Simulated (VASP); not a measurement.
Runs of VASP 6.6.1 on MgZn3O4. The structure is that of space group Cmc2_1 (No. 36), or close to it. The cells are those of the table. 

```csv
potentials or basis,cell,k mesh,cutoff (eV),smearing,second run,gap on the mesh (eV),pressure (GPa),largest force (eV/Å)
"VASP PAW PBE potentials, release 64 (Mg, Zn, O)","a = 5.196, b = 6.479, c = 6.478 Å, angles 120.0, 90.0, 90.0°, 16 atoms",6 × 6 × 6,520,gaussian 0.02 eV,-,1.26,(a),0.08
"VASP PAW PBE potentials, release 64 (Mg, Zn, O)","a = 5.202, b = 6.494, c = 6.494 Å, angles 120.0, 90.0, 90.0°, 16 atoms",4 × 3 × 3,520,gaussian 0.1 eV,-,1.25,(b),0.18
"VASP PAW PBE potentials, release 64 (Mg_sv, Zn, O)","a = 5.202, b = 6.494, c = 6.494 Å, angles 120.0, 90.0, 90.0°, 16 atoms",4 × 3 × 3,600,gaussian 0.1 eV,valence_matched,1.25,-0.3,0.19
"VASP PAW PBE potentials, release 64 (Mg, Zn, O)","a = 5.196, b = 6.479, c = 6.478 Å, angles 120.0, 90.0, 90.0°, 16 atoms",4 × 4 × 4,520,gaussian 0.02 eV,-,1.26,0.7,0.08
```

Alike in all rows: task single point; level PBEsol; no spin polarisation.

Fill in the values left out.

(a) 0.6; (b) -0.2.

Caveats: the PAW data sets were made with another functional, which shifts forces and pressure a little; the cutoff is under 1.25 times the usual one of these potentials, so pressure, stress and relaxed cells hold a basis-set (Pulay) error (some runs).

A k mesh can miss the band edges.

The runs don't all hold the same shells in valence.

A second look at the settings:

A setting needs another look in one of the VASP runs behind these results (MgZn3O4, PBEsol, 4×3×3 mesh, Mg_sv). ENCUT = 600 eV leaves little margin over the default cutoff (ENMAX) of the Mg_sv potential. An incomplete basis shows most in the stress, where it acts as a false pressure (Pulay stress), and so also in a relaxed cell. The usual choice for stresses is about 1.3 times the largest ENMAX.

The run was repeated with this line in the INCAR, all else as before:

```
ENCUT = 650
```

|  | first run | second run |
| --- | --- | --- |
| pressure (GPa) | -0.28 | -0.41 |
| gap on the k mesh (eV) | 1.25 | 1.25 |
| largest force on an atom (eV/Å) | 0.185 | 0.183 |

Here the changes are small in absolute terms, which could only be known by checking.

Both runs used VASP 6.6.1, the later one in a build with local bug fixes that don't change this comparison. The second took 8.3 min on one core of an Intel Xeon Platinum 8375C, on a shared host.

The runs were started with `mpirun -np 1 vasp_std > vasp.out`.
